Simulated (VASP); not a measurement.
# A VASP study of Al2O3 (Corundum) (LDA): structure first, properties next, part 9 of 10

What structure and properties does LDA give Al2O3 (Corundum), and how near are they to the measured ones? The start is a cell from a database of measured crystal structures.

VASP 6.6.1, plane waves and PAW; the level of theory is named at each step.

So far. Step 10 (Independent-particle dielectric function (LDA)): Its static limit, 3.32, stands beside 3.22 from the response with local fields; local fields, the finite band count and the meshes make the difference. The mean of ε2 over directions passes 5 % of its top at 6.62 eV, against a least direct gap of 6.40 eV on this mesh, so absorption sets in close to the direct gap. Step 11 (Core-level energies (LDA)): Atoms of one element give levels within 0.1 eV of each other.

## 12. Band structure (TB-mBJ)

This step: TB-mBJ; plane waves and PAW (Al, O) (VASP 6.6.1).

The mesh alone shows little of the dispersion and can miss band extrema, so KPOINTS_OPT adds a path through the symmetry points after the self-consistent cycle. TB-mBJ is a local potential fitted to gaps: it costs far less than a hybrid but gives no energy.

The input, INCAR:

```
SYSTEM = Al2O3
PREC = Accurate
ENCUT = 520
EDIFF = 1E-06
NELM = 150
ISMEAR = 0
SIGMA = 0.05
LREAL = .FALSE.
ALGO = Normal
METAGGA = MBJ
LASPH = .TRUE.
NBANDS = 48
LORBIT = 11
LWAVE = .FALSE.
LCHARG = .FALSE.
KPAR = 8
```

The input, POSCAR:

```
Al2O3
1.0
    2.3670620062      1.3666238864      4.3008486415
   -2.3670620062      1.3666238864      4.3008486415
    0.0000000000     -2.7332477729      4.3008486415
Al O
4 6
Direct
    0.3519681835      0.3519681835      0.3519681835
    0.1480318165      0.1480318165      0.1480318165
    0.6480318165      0.6480318165      0.6480318165
    0.8519681835      0.8519681835      0.8519681835
    0.5557658886      0.9442341114      0.2500000000
    0.2500000000      0.5557658886      0.9442341114
    0.9442341114      0.2500000000      0.5557658886
    0.4442341114      0.0557658886      0.7500000000
    0.7500000000      0.4442341114      0.0557658886
    0.0557658886      0.7500000000      0.4442341114
```

The input, KPOINTS:

```
Automatic mesh
0
Gamma
6 6 6
0 0 0
```

The input, KPOINTS_OPT:

```
Line mode
12
Line-mode
Reciprocal
  0.00000000   0.00000000   0.00000000 GAMMA
  0.50000000   0.00000000   0.00000000 L

  0.50000000   0.00000000   0.00000000 L
  0.50000000   0.23397959  -0.23397959 B1

  0.76602041   0.50000000   0.23397959 B
  0.50000000   0.50000000   0.50000000 Z

  0.50000000   0.50000000   0.50000000 Z
  0.00000000   0.00000000   0.00000000 GAMMA

  0.00000000   0.00000000   0.00000000 GAMMA
  0.36698979   0.00000000  -0.36698979 X

  0.63301021   0.36698979   0.00000000 Q
  0.50000000   0.50000000   0.00000000 F

  0.50000000   0.50000000   0.00000000 F
  0.63301021   0.63301021   0.23397959 P1

  0.63301021   0.63301021   0.23397959 P1
  0.50000000   0.50000000   0.50000000 Z

  0.50000000   0.00000000   0.00000000 L
  0.76602041   0.36698979   0.36698979 P
```

PAW data sets: Al and O (LDA family, release 64).

Run with:

```bash
> mpirun -np 8 vasp_std
```

Log:

```text
[banner, memory and clock lines left out]
running    8 mpi-ranks, on    1 nodes
 distrk:  each k-point on    1 cores,    8 groups
 distr:  one band on    1 cores,    1 groups

 POSCAR found type information on POSCAR AlO
 POSCAR found :  2 types and      10 ions
 [... a notice as in an earlier step ...]

|                                                                             |
|               ----> ADVICE to this user running VASP <----                  |
|                                                                             |
|     You enforced a specific xc type in the INCAR file but a different       |
|     [... a line on the potential file left out ...]
|     I HOPE YOU KNOW WHAT YOU ARE DOING!                                     |
|                                                                             |

 LDA part: xc-table for (None), standard interpolation
 POSCAR, INCAR and KPOINTS ok, starting setup
 FFT: planning ... GRIDC
 FFT: planning ... GRID_SOFT
 FFT: planning ... GRID
 WAVECAR not read
 entering main loop
       N       E                     dE             d eps       ncg     rms          rms(c)
DAV:   1     0.168623860284E+03    0.16862E+03   -0.24242E+04  3072   0.959E+02
DAV:   2    -0.912875945286E+02   -0.25991E+03   -0.25113E+03  3696   0.239E+02
DAV:   3    -0.101808106206E+03   -0.10521E+02   -0.10465E+02  3744   0.435E+01
DAV:   4    -0.101864260611E+03   -0.56154E-01   -0.56148E-01  3416   0.356E+00
DAV:   5    -0.101864613998E+03   -0.35339E-03   -0.35339E-03  3624   0.277E-01    0.184E+01
DAV:   6    -0.955745663791E+02    0.62900E+01   -0.62531E+01  3304   0.461E+01    0.863E+00
DAV:   7    -0.960300367757E+02   -0.45547E+00   -0.52382E+00  3120   0.125E+01    0.654E+00
DAV:   8    -0.802536387820E+02    0.15776E+02   -0.19411E+01  3664   0.208E+01    0.887E+00
DAV:   9    -0.844050780516E+02   -0.41514E+01   -0.13613E+01  3080   0.194E+01    0.225E+00
DAV:  10    -0.790293785851E+02    0.53757E+01   -0.43870E+00  3072   0.112E+01    0.287E+00
DAV:  11    -0.812086420769E+02   -0.21793E+01   -0.63391E-01  3072   0.475E+00    0.449E-01
DAV:  12    -0.800296351462E+02    0.11790E+01   -0.17478E-01  3104   0.252E+00    0.100E+00
DAV:  13    -0.805026090212E+02   -0.47297E+00   -0.18907E-02  3400   0.848E-01    0.467E-01
DAV:  14    -0.807363877094E+02   -0.23378E+00   -0.17811E-02  3312   0.679E-01    0.400E-01
DAV:  15    -0.810999407176E+02   -0.36355E+00   -0.23086E-03  3696   0.254E-01    0.280E-01
DAV:  16    -0.811808293620E+02   -0.80889E-01   -0.10531E-03  3240   0.195E-01    0.277E-01
DAV:  17    -0.816188593146E+02   -0.43803E+00   -0.73764E-03  3352   0.398E-01    0.541E-02
DAV:  18    -0.817755842342E+02   -0.15672E+00   -0.40473E-03  3208   0.360E-01    0.372E-02
DAV:  19    -0.818886717775E+02   -0.11309E+00   -0.55008E-04  3792   0.151E-01    0.348E-02
DAV:  20    -0.818136025374E+02    0.75069E-01   -0.46402E-04  3320   0.101E-01    0.274E-02
DAV:  21    -0.818163125350E+02   -0.27100E-02   -0.23371E-04  3200   0.840E-02    0.102E-02
DAV:  22    -0.818113670016E+02    0.49455E-02   -0.33350E-05  3216   0.291E-02    0.690E-03
DAV:  23    -0.818356865800E+02   -0.24320E-01   -0.19515E-05  3456   0.210E-02    0.112E-02
DAV:  24    -0.818292661218E+02    0.64205E-02   -0.12457E-05  3232   0.189E-02    0.438E-03
DAV:  25    -0.818227808945E+02    0.64852E-02   -0.10425E-05  3232   0.159E-02    0.392E-03
DAV:  26    -0.818171151305E+02    0.56658E-02   -0.83675E-07  2344   0.561E-03    0.241E-03
DAV:  27    -0.818128214307E+02    0.42937E-02   -0.81028E-07  2352   0.505E-03    0.111E-03
DAV:  28    -0.818121249249E+02    0.69651E-03   -0.23871E-07  1712   0.309E-03    0.172E-03
DAV:  29    -0.818114733058E+02    0.65162E-03   -0.48471E-08  1728   0.137E-03    0.131E-03
DAV:  30    -0.818111536469E+02    0.31966E-03   -0.11284E-08  1704   0.596E-04    0.116E-03
[...]
DAV:  39    -0.818076267074E+02   -0.75836E-05   -0.47696E-11  1648   0.405E-05    0.237E-05
DAV:  40    -0.818076112541E+02    0.15453E-04   -0.15414E-11  1656   0.226E-05    0.363E-05
DAV:  41    -0.818076342893E+02   -0.23035E-04   -0.31263E-11  1648   0.249E-05    0.177E-05
DAV:  42    -0.818076495774E+02   -0.15288E-04   -0.42290E-11  1624   0.349E-05    0.153E-05
DAV:  43    -0.818076641992E+02   -0.14622E-04   -0.11236E-11  1632   0.196E-05    0.923E-06
DAV:  44    -0.818076787112E+02   -0.14512E-04   -0.11751E-11  1624   0.167E-05    0.457E-06
DAV:  45    -0.818076849045E+02   -0.61933E-05   -0.90786E-12  1608   0.142E-05    0.392E-06
DAV:  46    -0.818076872962E+02   -0.23917E-05    0.55290E-12  1608   0.514E-06    0.385E-06
DAV:  47    -0.818076913853E+02   -0.40891E-05   -0.39252E-12  1608   0.436E-06    0.184E-06
DAV:  48    -0.818076932358E+02   -0.18505E-05   -0.42181E-13  1608   0.398E-06    0.184E-06
DAV:  49    -0.818076950635E+02   -0.18277E-05    0.41612E-12  1608   0.194E-06    0.843E-07
DAV:  50    -0.818076957817E+02   -0.71815E-06   -0.65185E-12  1608   0.144E-06
   1 F= -.81807696E+02 E0= -.81807696E+02  d E =-.698957E-23
 Start KPOINTS_OPT (optional k-point list driver)
k-point batch [1-32\108]
       N       E                     dE             ncg
DAV:   1     0.898927560564E+04   -0.25268E+05     3072
DAV:   2     0.648887785219E+03   -0.83404E+04     3704
DAV:   3     0.334076201090E+03   -0.31481E+03     3744
DAV:   4     0.332004148789E+03   -0.20721E+01     3520
DAV:   5     0.331979893794E+03   -0.24255E-01     3640
DAV:   6     0.331979458661E+03   -0.43513E-03     3544
DAV:   7     0.331979449732E+03   -0.89282E-05     3360
DAV:   8     0.331979449451E+03   -0.28104E-06     2496
[...]
k-point batch [97-108\108]
       N       E                     dE             ncg
DAV:   1     0.297949908649E+05   -0.12406E+05     1152
DAV:   2     0.266450317149E+05   -0.31500E+04     1416
DAV:   3     0.265264349583E+05   -0.11860E+03     1360
DAV:   4     0.265256505558E+05   -0.78440E+00     1296
DAV:   5     0.265256412351E+05   -0.93206E-02     1392
DAV:   6     0.265256410654E+05   -0.16977E-03     1312
DAV:   7     0.265256410618E+05   -0.35102E-05     1296
DAV:   8     0.265256410617E+05   -0.11027E-06      896
```

It took 70 s on 8 MPI ranks of Intel Xeon 6975P-C (Granite Rapids), shared host; peak memory 3.3 GiB; 9.2 min of CPU time.

Parts of OUTCAR (step 12):

```text
   NELECT =      48.0000    total number of electrons

 E-fermi :   7.0933

 k-point     1 :       0.0000    0.0000    0.0000
  band No.  band energies     occupation
    ...
     20       6.2963      2.00000
     21       6.2963      2.00000
     22       6.6920      2.00000
     23       6.6920      2.00000
     24       6.7602      2.00000
     25      14.9316      0.00000
     26      18.0059      0.00000
     27      19.6395      0.00000
     28      20.4405      0.00000
     29      20.4405      0.00000
    ...

  Total       54.7419734     54.7419734     56.7637215      0.0000000     -0.0000000      0.0000000
  in kB     1050.6715702   1050.6715701   1089.4753090      0.0000000     -0.0000000      0.0000000
  external PRESSURE =    1063.6061498 kB  Pullay stress =       0.0000000 kB

 POSITION                                       TOTAL-FORCE (eV/Angst)
 -----------------------------------------------------------------------------------
      0.00000     -0.00000      4.54129         0.000000     -0.000000      0.764583
      0.00000     -0.00000      1.90999         0.000000      0.000000     -0.764583
      0.00000     -0.00000      8.36126         0.000000      0.000000     -0.764583
      0.00000     -0.00000     10.99256         0.000000     -0.000000      0.764583
     -0.91953      1.36662      7.52649         0.176932      0.000000     -0.000000
     -0.72377     -1.47965      7.52649        -0.088466      0.153227     -0.000000
      1.64330      0.11302      7.52649        -0.088466     -0.153227     -0.000000
      0.91953     -1.36662      5.37606        -0.176932      0.000000      0.000000
      0.72377      1.47965      5.37606         0.088466     -0.153227     -0.000000
     -1.64330     -0.11302      5.37606         0.088466      0.153227     -0.000000
 -----------------------------------------------------------------------------------
    total drift:                                0.000000      0.000000     -0.000000

  FREE ENERGIE OF THE ION-ELECTRON SYSTEM (eV)
  ---------------------------------------------------
  free  energy   TOTEN  =       -81.8076957817 eV

  energy  without entropy=      -81.8076957817  energy(sigma->0) =      -81.80769578

[... 9 parts as in an earlier step ...]

[... 8 further parts left out ...]
```

This functional is a potential without an energy, so its energies, forces and stress mean nothing and are not read. The PAW data sets were made with LDA, a small mismatch for this functional.

Numbers from this step:

- SCF cycles: 50
- bands: 48
- Fermi energy: 7.093 eV
- least gap on mesh and path: 8.171 eV
- least direct gap on mesh and path: 8.171 eV

The electronic bands at the labelled points (eV, zero at the valence-band top; v1 is the highest filled band, c1 the lowest empty one):

| point | v4 | v3 | v2 | v1 | c1 | c2 | c3 | c4 |
| --- | --- | --- | --- | --- | --- | --- | --- | --- |
| Γ | -0.46 | -0.07 | -0.07 | 0.00 | 8.17 | 11.25 | 12.88 | 13.68 |
| 0.45 of the way | -0.70 | -0.38 | -0.13 | -0.08 | 9.21 | 12.12 | 12.23 | 13.17 |
| L | -0.83 | -0.83 | -0.24 | -0.24 | 11.52 | 11.52 | 11.79 | 11.79 |
| 0.55 of the way | -0.77 | -0.77 | -0.28 | -0.28 | 11.45 | 11.45 | 12.05 | 12.05 |
| B1 | -0.78 | -0.78 | -0.46 | -0.46 | 11.83 | 11.83 | 12.29 | 12.29 |
| jump to B | -0.78 | -0.78 | -0.46 | -0.46 | 11.83 | 11.83 | 12.29 | 12.29 |
| 0.45 of the way | -0.81 | -0.81 | -0.53 | -0.53 | 11.54 | 11.54 | 12.95 | 12.95 |
| Z | -0.37 | -0.37 | -0.37 | -0.37 | 10.72 | 10.72 | 13.44 | 13.44 |
| 0.45 of the way | -0.48 | -0.48 | -0.15 | -0.15 | 9.30 | 11.29 | 12.82 | 14.11 |
| Γ | -0.46 | -0.07 | -0.07 | 0.00 | 8.17 | 11.25 | 12.88 | 13.68 |
| 0.55 of the way | -0.82 | -0.49 | -0.18 | -0.09 | 10.05 | 11.79 | 12.36 | 12.71 |
| X | -0.83 | -0.77 | -0.51 | -0.25 | 11.58 | 11.69 | 11.92 | 12.53 |
| jump to Q | -0.83 | -0.77 | -0.51 | -0.25 | 11.58 | 11.69 | 11.92 | 12.53 |
| 0.55 of the way | -0.85 | -0.79 | -0.69 | -0.23 | 11.69 | 11.96 | 12.12 | 12.40 |
| F | -0.94 | -0.83 | -0.69 | -0.23 | 11.76 | 12.02 | 12.07 | 12.54 |
| 0.45 of the way | -0.94 | -0.79 | -0.70 | -0.27 | 11.82 | 12.09 | 12.13 | 12.42 |
| P1 | -0.95 | -0.78 | -0.67 | -0.42 | 11.87 | 12.19 | 12.37 | 12.46 |
| 0.55 of the way | -0.68 | -0.62 | -0.47 | -0.46 | 11.19 | 11.20 | 13.06 | 13.51 |
| Z | -0.37 | -0.37 | -0.37 | -0.37 | 10.72 | 10.72 | 13.44 | 13.44 |
| jump to L | -0.83 | -0.83 | -0.24 | -0.24 | 11.52 | 11.52 | 11.79 | 11.79 |
| 0.55 of the way | -0.98 | -0.73 | -0.42 | -0.35 | 11.48 | 11.69 | 11.94 | 12.40 |
| P | -0.95 | -0.78 | -0.67 | -0.42 | 11.87 | 12.19 | 12.37 | 12.46 |

Of the projections kept (Al, O), the largest for each band there; the rest of the weight can lie on other orbitals:

| point | v4 | v3 | v2 | v1 | c1 | c2 | c3 | c4 |
| --- | --- | --- | --- | --- | --- | --- | --- | --- |
| Γ | O 0.99 | O 0.98 | O 0.98 | O 0.97 | O 0.58 | Al 0.63 | Al 0.73 | Al 0.64 |
| L | O 0.97 | O 0.97 | O 0.98 | O 0.98 | O 0.64 | O 0.64 | Al 0.66 | Al 0.66 |
| B1 | O 0.98 | O 0.98 | O 0.97 | O 0.97 | Al 0.52 | Al 0.52 | O 0.56 | O 0.56 |
| B | O 0.98 | O 0.98 | O 0.97 | O 0.97 | Al 0.52 | Al 0.52 | O 0.56 | O 0.56 |
| Z | O 0.98 | O 0.98 | O 0.98 | O 0.98 | O 0.60 | O 0.60 | Al 0.85 | Al 0.85 |
| Γ | O 0.99 | O 0.98 | O 0.98 | O 0.97 | O 0.58 | Al 0.63 | Al 0.73 | Al 0.64 |

The gap moves by +1.77 eV against LDA.

## 13. Bands along the symmetry lines (LDA), changed input

This step: LDA; plane waves and PAW (Al, O) (VASP 6.6.1).

Levels along the symmetry lines show where the bands peak and cross; KPOINTS_OPT computes them in the converged potential. Some settings are moved from the usual, to see what they do.

The input, INCAR:

```
SYSTEM = Al2O3
PREC = Accurate
ENCUT = 520
EDIFF = 1E-06
NELM = 100
ISMEAR = 0
SIGMA = 0.05
LREAL = .FALSE.
ALGO = Normal
GGA = CA
NBANDS = 48
LORBIT = 11
LWAVE = .FALSE.
LCHARG = .FALSE.
KPAR = 8
ISYM = 1
```

POSCAR is that of step 12.

KPOINTS is that of step 12.

KPOINTS_OPT is that of step 12.

Run with:

```bash
> mpirun -np 8 vasp_std
```

Log:

```text
[... set-up lines as in an earlier step ...]
 entering main loop
       N       E                     dE             d eps       ncg     rms          rms(c)
[... 6 cycles as in an earlier step ...]
DAV:   7    -0.831951917112E+02    0.11351E+00   -0.60592E-01  3512   0.345E+00    0.326E+00
DAV:   8    -0.831095883408E+02    0.85603E-01   -0.66050E-02  3472   0.152E+00    0.684E-01
[... 1 cycle as in an earlier step ...]
DAV:  10    -0.831046033729E+02   -0.10897E-03   -0.38859E-04  3416   0.888E-02    0.619E-02
[... 1 cycle as in an earlier step ...]
DAV:  12    -0.831045884325E+02    0.27879E-06   -0.27120E-06  3472   0.906E-03
   1 F= -.83104588E+02 E0= -.83104588E+02  d E =-.729929E-14
 Start KPOINTS_OPT (optional k-point list driver)
k-point batch [1-32\108]
       N       E                     dE             ncg
DAV:   1     0.759049821200E+04   -0.26666E+05     3072
DAV:   2    -0.164266474400E+03   -0.77548E+04     3688
DAV:   3    -0.492804078714E+03   -0.32854E+03     3816
DAV:   4    -0.494824028372E+03   -0.20199E+01     3528
DAV:   5    -0.494844757203E+03   -0.20729E-01     3664
DAV:   6    -0.494845119074E+03   -0.36187E-03     3584
DAV:   7    -0.494845126381E+03   -0.73074E-05     3264
DAV:   8    -0.494845126710E+03   -0.32889E-06     2696
[...]
k-point batch [97-108\108]
       N       E                     dE             ncg
DAV:   1     0.292719718474E+05   -0.12929E+05     1152
DAV:   2     0.263400026730E+05   -0.29320E+04     1400
DAV:   3     0.262163339873E+05   -0.12367E+03     1400
DAV:   4     0.262155771141E+05   -0.75687E+00     1320
DAV:   5     0.262155693508E+05   -0.77633E-02     1376
DAV:   6     0.262155692151E+05   -0.13562E-03     1344
DAV:   7     0.262155692124E+05   -0.27204E-05     1240
DAV:   8     0.262155692123E+05   -0.11958E-06      960
```

Run time: 28 s. Hardware: 8 MPI ranks; peak memory 2.6 GiB; 3.6 min of CPU time.

OUTCAR, selected parts (step 13):

```text
   NELECT =      48.0000    total number of electrons

 E-fermi :   6.2752

  Total        0.0444920      0.0444920      0.0243062      0.0000000     -0.0000000      0.0000000
  in kB        0.8539422      0.8539422      0.4665131      0.0000000     -0.0000000      0.0000000
  external PRESSURE =       0.7247992 kB  Pullay stress =       0.0000000 kB

 POSITION                                       TOTAL-FORCE (eV/Angst)
 -----------------------------------------------------------------------------------
      0.00000     -0.00000      4.54129         0.000000     -0.000000      0.006476
      0.00000     -0.00000      1.90999         0.000000      0.000000     -0.006476
      0.00000     -0.00000      8.36126         0.000000      0.000000     -0.006476
      0.00000     -0.00000     10.99256         0.000000     -0.000000      0.006476
     -0.91953      1.36662      7.52649         0.000394      0.000000      0.000000
     -0.72377     -1.47965      7.52649        -0.000197      0.000341     -0.000000
      1.64330      0.11302      7.52649        -0.000197     -0.000341     -0.000000
      0.91953     -1.36662      5.37606        -0.000394      0.000000      0.000000
      0.72377      1.47965      5.37606         0.000197     -0.000341     -0.000000
     -1.64330     -0.11302      5.37606         0.000197      0.000341     -0.000000
 -----------------------------------------------------------------------------------
    total drift:                                0.000000      0.000000     -0.000000

[... 19 parts as in an earlier step ...]

[... 1 further part left out ...]
```

Numbers from this step:

* SCF cycles: 12
* Fermi energy: 6.275 eV
* pressure: 0.07248 GPa
* least gap on mesh and path: 6.404 eV
* least direct gap on mesh and path: 6.404 eV

(Part 9 of 10 ends here.)

[Lines on the potential files, build, host, timing and source positions are cut from VASP's logs without a mark.]

[Logs are printed without paths, hosts, clocks, repeated set-up lines and the standing remarks that a program may print on its own settings, such as how far it seeks lower states.]

[Hosts, paths, dates, database ids (printed as entryN), source tags and the programs' standing remarks are cut or masked in the printed files.]
